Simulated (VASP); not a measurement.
# GW on BaO: a test of the settings

Aim: test the GW correction to the gap of BaO. The starting structure is a computed structure from the Materials Project. Cell and atoms stay as given.

Program: VASP 6.6.1. Level of theory: GW on LDA orbitals, with plane waves and PAW data sets made for GW. Results are calculated unless marked as measured.

## (1) The starting structure

The structure is cubic, space group Fm-3m (No. 225). The conventional cell has a = 5.581 Å, b = 5.581 Å, c = 5.581 Å, α = 90.00°, β = 90.00°, γ = 90.00°. Ba has 6 O at 2.79 Å nearest. O has 6 Ba at 2.79 Å nearest. Farther neighbours and most contacts between anions are not listed.

As a file:

```xyz
2
Lattice="0.0000 2.7904 2.7904 2.7904 0.0000 2.7904 2.7904 2.7904 0.0000" Properties=species:S:1:pos:R:3 pbc="T T T"
Ba    0.0000    0.0000    0.0000
O     2.7904    2.7904    2.7904
```

## (2) G0W0 (response cutoff 100 eV, 4×4×4 mesh)

It reads the orbitals and their derivatives (WAVECAR and WAVEDER) of a run with the empty bands, which follows a ground-state run; neither is shown.

File INCAR:

```
SYSTEM = BaO
PREC = Accurate
ENCUT = 440
ISMEAR = 0
SIGMA = 0.01
LREAL = .FALSE.
GGA = CA
NBANDS = 100
ALGO = EVGW0
NELMGW = 1
ENCUTGW = 100
NOMEGA = 40
PRECFOCK = Fast
NBANDSGW = 16
LWAVE = .FALSE.
LCHARG = .FALSE.
```

File POSCAR:

```
BaO
1.0
    0.0000000000      2.7903917095      2.7903917095
    2.7903917095      0.0000000000      2.7903917095
    2.7903917095      2.7903917095      0.0000000000
Ba O
1 1
Direct
    0.0000000000      0.0000000000      0.0000000000
    0.5000000000      0.5000000000      0.5000000000
```

File KPOINTS:

```
Automatic mesh
0
Gamma
4 4 4
0 0 0
```

The projector-augmented-wave data sets are Ba_sv_GW and O_GW (LDA family, release 64).

The run is started by

```
$ mpirun -np 4 vasp_std
```

Output:

```text
[banner, memory and clock lines left out]
running    4 mpi-ranks, on    1 nodes
 distrk:  each k-point on    4 cores,    1 groups
 distr:  one band on    1 cores,    4 groups

 POSCAR found type information on POSCAR BaO
 POSCAR found :  2 types and       2 ions
|                                                                             |
|           W    W    AA    RRRRR   N    N  II  N    N   GGGG   !!!           |
|           W    W   A  A   R    R  NN   N  II  NN   N  G    G  !!!           |
|           W    W  A    A  R    R  N N  N  II  N N  N  G       !!!           |
|           W WW W  AAAAAA  RRRRR   N  N N  II  N  N N  G  GGG   !            |
|           WW  WW  A    A  R   R   N   NN  II  N   NN  G    G                |
|           W    W  A    A  R    R  N    N  II  N    N   GGGG   !!!           |
|                                                                             |
|     The default for ENCUTGWSOFT is different in this version of VASP.       |
|     please manually set ENCUTGWSOFT =100 in the INCAR file.                 |
|                                                                             |

 LDA part: xc-table for (Slater(with rela. corr.)+CA(PZ))
 , standard interpolation
 found WAVECAR, reading the header
 POSCAR, INCAR and KPOINTS ok, starting setup
 FFT: planning ... GRIDC
 FFT: planning ... GRID_SOFT
 FFT: planning ... GRID
 reading WAVECAR
 the WAVECAR file was read successfully
 initial charge from wavefunction
 available memory per node:    121.09 GB, setting MAXMEM to    123996

 The Fermi energy was updated, please check that it is located mid-gap
 values below the HOMO (VB) or above the LUMO (CB) will cause erroneous energies
 E-fermi :   4.7402

 calculate exact exchange contribution
 the WAVEDER file was read successfully
energies w=
    0.000    0.000    0.831    0.000    1.657    0.000    2.474    0.000
    3.277    0.000    4.065    0.000    4.835    0.000    5.588    0.000
    6.325    0.000    7.047    0.000    7.756    0.000    8.454    0.000
    9.147    0.000    9.837    0.000   10.527    0.000   11.224    0.000
   11.930    0.000   12.653    0.000   13.398    0.000   14.171    0.000
   14.980    0.000   15.836    0.000   16.750    0.000   17.734    0.000
   18.806    0.000   19.987    0.000   21.306    0.000   22.798    0.000
   24.511    0.000   26.510    0.000   28.889    0.000   31.781    0.000
   35.385    0.000   40.017    0.000   46.202    0.000   54.880    0.000
   67.921    0.000   89.656    0.000  132.887    0.000  259.501    0.000
 responsefunction array rank=     116
 LDA part: xc-table for (Slater(with rela. corr.)+CA(PZ))
 , standard interpolation

 min. memory requirement per mpi rank    112.9 MB, per node    451.7 MB

 allocating  10 responsefunctions rank=   116
 shmem allocating  40 responsefunctions rank=   116
 response function shared by NCSHMEM nodes    1
 Doing           10  frequencies on each core in blocks of           40
NQ=   1    0.0000    0.0000    0.0000,
|.........|.........|.........|.........|.........|.........|.........|.........
 performed        119000 updates of chi_q(r,r)
 total number of BLAS operations         12.24 Gflops
NQ=   2    0.2500    0.0000    0.0000,
|.........|.........|.........|.........|.........|.........|.........|.........
 performed        354000 updates of chi_q(r,r)
 total number of BLAS operations         30.29 Gflops
NQ=   3    0.5000    0.0000    0.0000,
|.........|.........|.........|.........|.........|.........|.........|.........
 performed        531000 updates of chi_q(r,r)
 total number of BLAS operations         41.79 Gflops
NQ=   4    0.2500    0.2500    0.0000,
|.........|.........|.........|.........|.........|.........|.........|.........
 performed        743000 updates of chi_q(r,r)
 total number of BLAS operations         59.14 Gflops
NQ=   5    0.5000    0.2500    0.0000,
|.........|.........|.........|.........|.........|.........|.........|.........
 performed       1029000 updates of chi_q(r,r)
 total number of BLAS operations         82.04 Gflops
NQ=   6   -0.2500    0.2500    0.0000,
|.........|.........|.........|.........|.........|.........|.........|.........
 performed       1283000 updates of chi_q(r,r)
 total number of BLAS operations        101.17 Gflops
NQ=   7    0.5000    0.5000    0.0000,
|.........|.........|.........|.........|.........|.........|.........|.........
 performed       1447000 updates of chi_q(r,r)
 total number of BLAS operations        112.32 Gflops
NQ=   8   -0.2500    0.5000    0.2500,
|.........|.........|.........|.........|.........|.........|.........|.........
 performed       1662000 updates of chi_q(r,r)
 total number of BLAS operations        129.58 Gflops
 resolving degeneracies of screened two electron integrals

 calculate QP shifts <psi_nk| G(iteration)W_0 |psi_nk>: iteration 1
 entering main loop
```

The job ended after 21 s (4 MPI ranks of Intel Xeon Platinum 8488C (Sapphire Rapids), shared host; peak memory 0.64 GiB).

Lines that name or quote the potential files are left out of all logs, and their timing lines are given in words.

Parts of OUTCAR (step 2):

```text
ion  position               nearest neighbor table
   1  0.000  0.000  0.000-
   2  0.500  0.500  0.500-

  LATTYP: Found a face centered cubic cell.
 ALAT       =     5.5807834190

 Subroutine GETGRP returns: Found 48 space group operations
 (whereof 48 operations were pure point group operations)

The static configuration has the point symmetry O_h .

 Found      8 irreducible k-points:

   k-points           NKPTS =      8   k-points in BZ     NKDIM =     64   number of bands    NBANDS=    100

   dimension x,y,z NGX =    28 NGY =   28 NGZ =   28
   dimension x,y,z NGXF=    56 NGYF=   56 NGZF=   56

   ENCUT  =  440.0 eV  32.34 Ry    5.69 a.u.   6.75  6.75  6.75*2*pi/ulx,y,z

   NELECT =      16.0000    total number of electrons

  energy-cutoff  :      440.00
  volume of cell :       43.45
      direct lattice vectors                 reciprocal lattice vectors
     0.000000000  2.790391710  2.790391710    -0.179186312  0.179186312  0.179186312
     2.790391710  0.000000000  2.790391710     0.179186312 -0.179186312  0.179186312
     2.790391710  2.790391710  0.000000000     0.179186312  0.179186312 -0.179186312

 k-points in reciprocal lattice and weights: Automatic mesh
   0.00000000  0.00000000  0.00000000       0.016
   0.25000000  0.00000000  0.00000000       0.125
   0.50000000  0.00000000  0.00000000       0.062
   0.25000000  0.25000000  0.00000000       0.094
   0.50000000  0.25000000  0.00000000       0.375
  -0.25000000  0.25000000  0.00000000       0.188
   0.50000000  0.50000000  0.00000000       0.047
  -0.25000000  0.50000000  0.25000000       0.094

 E-fermi :   4.7402

 QP shifts <psi_nk| G(iteration)W_0 |psi_nk>: iteration 1
 for sc-GW calculations column KS-energies equals QP-energies in previous step
 and V_xc(KS)=  KS-energies - (<T + V_ion + V_H > + <T+V_H+V_ion>^1  + <V_x>^1)
 k-point   1 :       0.0000    0.0000    0.0000
  band No.  KS-energies  QP-energies   sigma(KS)   V_xc(KS)     V^pw_x(r,r')   Z            occupation Imag(sigma)
    ...
      5      -6.4586      -7.6399     -16.1321     -14.5960     -19.4726       0.7690       2.0000       0.2711
      6       3.3548       2.9530     -18.7275     -18.1658     -23.0608       0.7155       2.0000       0.2174
      7       3.3548       2.9530     -18.7275     -18.1658     -23.0608       0.7155       2.0000       0.2174
      8       3.3548       2.9530     -18.7275     -18.1658     -23.0608       0.7155       2.0000       0.2174
      9       7.0408       8.0035      -8.5601      -9.7377      -4.8858       0.8175       0.0000      -0.1284
     10       8.4380       9.5567      -8.5982      -9.9851      -4.5790       0.8066       0.0000      -0.1532
     11       8.4380       9.5567      -8.5982      -9.9851      -4.5790       0.8066       0.0000      -0.1532
     12       8.4380       9.5567      -8.5982      -9.9851      -4.5790       0.8066       0.0000      -0.1532
    ...

 k-point   2 :       0.2500    0.0000    0.0000
  band No.  KS-energies  QP-energies   sigma(KS)   V_xc(KS)     V^pw_x(r,r')   Z            occupation Imag(sigma)
    ...
      5      -6.5193      -7.7087     -16.0700     -14.5246     -19.3846       0.7697       2.0000       0.2605
      6       2.4393       1.9449     -16.6404     -15.9520     -20.6111       0.7181       2.0000       0.2391
      7       2.8074       2.3386     -17.8897     -17.2326     -22.1913       0.7134       2.0000       0.2362
      8       2.8074       2.3386     -17.8897     -17.2326     -22.1913       0.7134       2.0000       0.2362
      9       8.0418       9.1918      -9.6936     -11.1417      -6.0144       0.7941       0.0000      -0.1488
     10       9.2220      10.3064      -9.4300     -10.7900      -5.6025       0.7974       0.0000      -0.1632
     11       9.4110      10.6642      -9.0321     -10.6032      -4.8690       0.7976       0.0000      -0.1772
     12       9.4110      10.6642      -9.0321     -10.6032      -4.8690       0.7976       0.0000      -0.1772
    ...

 k-point   3 :       0.5000    0.0000    0.0000
  band No.  KS-energies  QP-energies   sigma(KS)   V_xc(KS)     V^pw_x(r,r')   Z            occupation Imag(sigma)
    ...
      5      -6.5777      -7.7748     -16.0136     -14.4579     -19.3025       0.7695       2.0000       0.2507
      6       1.7908       1.2284     -15.6416     -14.8600     -19.5747       0.7195       2.0000       0.2751
      7       2.3537       1.8376     -17.3602     -16.6321     -21.7135       0.7089       2.0000       0.2635
      8       2.3537       1.8376     -17.3602     -16.6321     -21.7135       0.7089       2.0000       0.2635
      9       8.5992       9.8150     -11.8284     -13.4023      -8.4836       0.7725       0.0000      -0.1605
     10      10.8799      12.2383     -10.5420     -12.2808      -6.3288       0.7812       0.0000      -0.2318
     11      10.8799      12.2383     -10.5420     -12.2808      -6.3288       0.7812       0.0000      -0.2318
     12      10.8887      12.5726      -7.8964     -10.0069      -3.2107       0.7979       0.0000      -0.2366
    ...

 k-point   4 :       0.2500    0.2500    0.0000
  band No.  KS-energies  QP-energies   sigma(KS)   V_xc(KS)     V^pw_x(r,r')   Z            occupation Imag(sigma)
    ...
      5      -6.7207      -7.9453     -16.3130     -14.7080     -19.9096       0.7630       2.0000       0.2995
      6       2.4420       1.9338     -17.3860     -16.6709     -21.6794       0.7107       2.0000       0.2541
      7       3.3854       2.9700     -18.6190     -18.0424     -22.8735       0.7204       2.0000       0.2130
      8       3.3854       2.9700     -18.6190     -18.0424     -22.8735       0.7204       2.0000       0.2130
      9       6.6691       7.6376      -7.9850      -9.1765      -4.1556       0.8129       0.0000      -0.1359
     10       8.7418       9.8078      -9.0313     -10.3546      -5.1453       0.8055       0.0000      -0.1495
     11      10.4725      11.8963      -9.3791     -11.1803      -5.0145       0.7905       0.0000      -0.2092
     12      10.4725      11.8963      -9.3791     -11.1803      -5.0145       0.7905       0.0000      -0.2092
    ...

[... 4 further parts left out ...]
```

G0W0 (response cutoff 100 eV, 4×4×4 mesh): the quasiparticle gap on this mesh is 3.249 eV, +1.288 eV from the LDA gap on the same points, with 100 bands.

## (3) G0W0 (response cutoff 160 eV, 4×4×4 mesh)

It reads the orbitals and their derivatives (WAVECAR and WAVEDER) of a run with the empty bands, which follows a ground-state run; neither is shown.

INCAR: that of step 2 with these lines changed.

```diff
@@ -7,6 +7,6 @@
 GGA = CA
-NBANDS = 100
+NBANDS = 200
 ALGO = EVGW0
 NELMGW = 1
-ENCUTGW = 100
+ENCUTGW = 160
 NOMEGA = 40
```

POSCAR is that of step 2.

KPOINTS is that of step 2.

The run is started by

```
$ mpirun -np 4 vasp_std
```

Output:

```text
[banner, memory and clock lines left out]
running    4 mpi-ranks, on    1 nodes
[...]
|                                                                             |
|           W    W    AA    RRRRR   N    N  II  N    N   GGGG   !!!           |
|           W    W   A  A   R    R  NN   N  II  NN   N  G    G  !!!           |
|           W    W  A    A  R    R  N N  N  II  N N  N  G       !!!           |
|           W WW W  AAAAAA  RRRRR   N  N N  II  N  N N  G  GGG   !            |
|           WW  WW  A    A  R   R   N   NN  II  N   NN  G    G                |
|           W    W  A    A  R    R  N    N  II  N    N   GGGG   !!!           |
|                                                                             |
|     The default for ENCUTGWSOFT is different in this version of VASP.       |
|     please manually set ENCUTGWSOFT =160 in the INCAR file.                 |
|                                                                             |

 LDA part: xc-table for (Slater(with rela. corr.)+CA(PZ))
[...]
total number of BLAS operations        335.52 Gflops
NQ=   4    0.2500    0.2500    0.0000,
|.........|.........|.........|.........|.........|.........|.........|.........
 performed       1521000 updates of chi_q(r,r)
 total number of BLAS operations        477.00 Gflops
NQ=   5    0.5000    0.2500    0.0000,
|.........|.........|.........|.........|.........|.........|.........|.........
 performed       2101000 updates of chi_q(r,r)
 total number of BLAS operations        657.26 Gflops
NQ=   6   -0.2500    0.2500    0.0000,
|.........|.........|.........|.........|.........|.........|.........|.........
 performed       2617000 updates of chi_q(r,r)
 total number of BLAS operations        816.03 Gflops
NQ=   7    0.5000    0.5000    0.0000,
|.........|.........|.........|.........|.........|.........|.........|.........
 performed       2954000 updates of chi_q(r,r)
 total number of BLAS operations        930.57 Gflops
NQ=   8   -0.2500    0.5000    0.2500,
|.........|.........|.........|.........|.........|.........|.........|.........
 performed       3393000 updates of chi_q(r,r)
 total number of BLAS operations       1071.31 Gflops
 resolving degeneracies of screened two electron integrals

 calculate QP shifts <psi_nk| G(iteration)W_0 |psi_nk>: iteration 1
 entering main loop
[key lines of the parts left out:]
E-fermi :   4.7402
```

The job ended after 41 s (4 MPI ranks; peak memory 0.88 GiB; 2.4 min of CPU time).

Parts of OUTCAR (step 3):

```text
 QP shifts <psi_nk| G(iteration)W_0 |psi_nk>: iteration 1
 for sc-GW calculations column KS-energies equals QP-energies in previous step
 and V_xc(KS)=  KS-energies - (<T + V_ion + V_H > + <T+V_H+V_ion>^1  + <V_x>^1)
 k-point   1 :       0.0000    0.0000    0.0000
  band No.  KS-energies  QP-energies   sigma(KS)   V_xc(KS)     V^pw_x(r,r')   Z            occupation Imag(sigma)
    ...
      5      -6.4586      -7.9129     -16.4887     -14.5960     -19.4726       0.7684       2.0000       0.2619
      6       3.3548       2.7639     -18.9968     -18.1658     -23.0608       0.7112       2.0000       0.2403
      7       3.3548       2.7639     -18.9968     -18.1658     -23.0608       0.7112       2.0000       0.2403
      8       3.3548       2.7639     -18.9968     -18.1658     -23.0608       0.7112       2.0000       0.2403
      9       7.0408       7.9527      -8.6209      -9.7377      -4.8858       0.8165       0.0000      -0.1167
     10       8.4380       9.4206      -8.7655      -9.9851      -4.5790       0.8057       0.0000      -0.1466
     11       8.4380       9.4206      -8.7655      -9.9851      -4.5790       0.8057       0.0000      -0.1466
     12       8.4380       9.4206      -8.7655      -9.9851      -4.5790       0.8057       0.0000      -0.1466
    ...

[... 1 part as in an earlier step ...]

[... 2 further parts left out ...]
[key lines of the parts left out:]
E-fermi :   4.7402
```

G0W0 (response cutoff 160 eV, 4×4×4 mesh): the quasiparticle gap on this mesh is 3.363 eV, +1.402 eV from the LDA gap on the same points, with 200 bands.

## Going back to the frequency grid

VASP gave no warning about it, but the frequency grid of the run of step 2 is coarse. The input set NOMEGA = 40 and nothing else about the grid, which reaches 260 eV with a spacing of 0.69 eV near 10 eV. Unless CSHIFT is set, fewer frequencies also mean a wider broadening of the response, and a wide broadening shifts the quasiparticle levels.

The rerun takes more frequencies, sets the end of the grid's dense part (OMEGAMAX), and fixes CSHIFT so that grid and broadening can be tested one at a time. After a fresh ground state and empty bands, the GW step runs with these changes:

```diff
-NOMEGA = 40
+NOMEGA = 384
+MAXMEM = 1400
+OMEGAMAX = 30
+CSHIFT = 0.2
```

MAXMEM only caps each rank's memory. Started by `mpirun -np 4 vasp_std`, it gives these band edges in OUTCAR:

```text
 k-point   7 :       0.5000    0.5000    0.0000
  band No.  KS-energies  QP-energies   sigma(KS)   V_xc(KS)     V^pw_x(r,r')   Z            occupation Imag(sigma)
    ...
      8       3.7597       3.3927     -18.8777     -18.3754     -23.0367       0.7305       2.0000       0.0545
      9       5.7206       6.5884      -7.8823      -8.9437      -4.1875       0.8176       0.0000      -0.0376
```

The series that tests it:

| run | NOMEGA | OMEGAMAX (eV) | CSHIFT (eV) | spacing near 10 eV (eV) | gap (eV) | wall time |
| --- | --- | --- | --- | --- | --- | --- |
| first run | 40 | default | default | 0.69 | 3.249 | 21 s |
| the same again | 40 | default | default | 0.69 | 3.249 | 22 s |
| test | 192 | 30 | 0.4 | 0.30 | 3.214 | 25 s |
| test | 192 | 30 | 0.2 | 0.30 | 3.194 | 30 s |
| rerun | 384 | 30 | 0.2 | 0.15 | 3.196 | 34 s |

Doubling the grid from 192 to 384 points moves the gap by 2 meV. Halving the broadening from 0.4 to 0.2 eV moves it by 20 meV. The rerun is thus converged in the frequency integration to about 0.02 eV. The first run was on 4 MPI ranks of Intel Xeon Platinum 8488C (Sapphire Rapids), shared host. The new runs used another build of VASP 6.6.1, on 4 MPI ranks of AMD EPYC (Zen 4) in a virtual machine, shared host.

Each of these GW runs was repeated in this way:

| run | first gap (eV) | rerun (eV) | change (eV) | NOMEGA | last doubling (eV) | wall time, on various hosts |
| --- | --- | --- | --- | --- | --- | --- |
| G0W0 on LDA, 100 bands, ENCUTGW 100 eV (step 2) | 3.249 | 3.196 | -0.053 | 40 → 384 | +0.002 | 21 s (4 ranks) → 34 s (4 ranks) |
| G0W0 on LDA, 200 bands, ENCUTGW 160 eV (step 3) | 3.363 | 3.317 | -0.046 | 40 → 384 | +0.001 | 41 s (4 ranks) → 74 s (8 ranks) |

The coarse grids put every gap about 0.05 eV too high. The reruns' values replace them. Differences between these gaps change by up to 0.007 eV. Anything else that rests on VASP's first quasiparticle levels still carries the first grid's error. Convergence in the bands, the response cutoff and the k mesh is a separate matter, which this test doesn't settle.

(Part 1 of 2 ends here.)

[Lines on the potential files, build, host, timing and source positions are cut from VASP's logs without a mark.]

[Logs are printed without paths, hosts, clocks, repeated set-up lines and the standing remarks that a program may print on its own settings, such as how far it seeks lower states.]

[Hosts, paths, dates, database ids (printed as entryN), source tags and the programs' standing remarks are cut or masked in the printed files.]
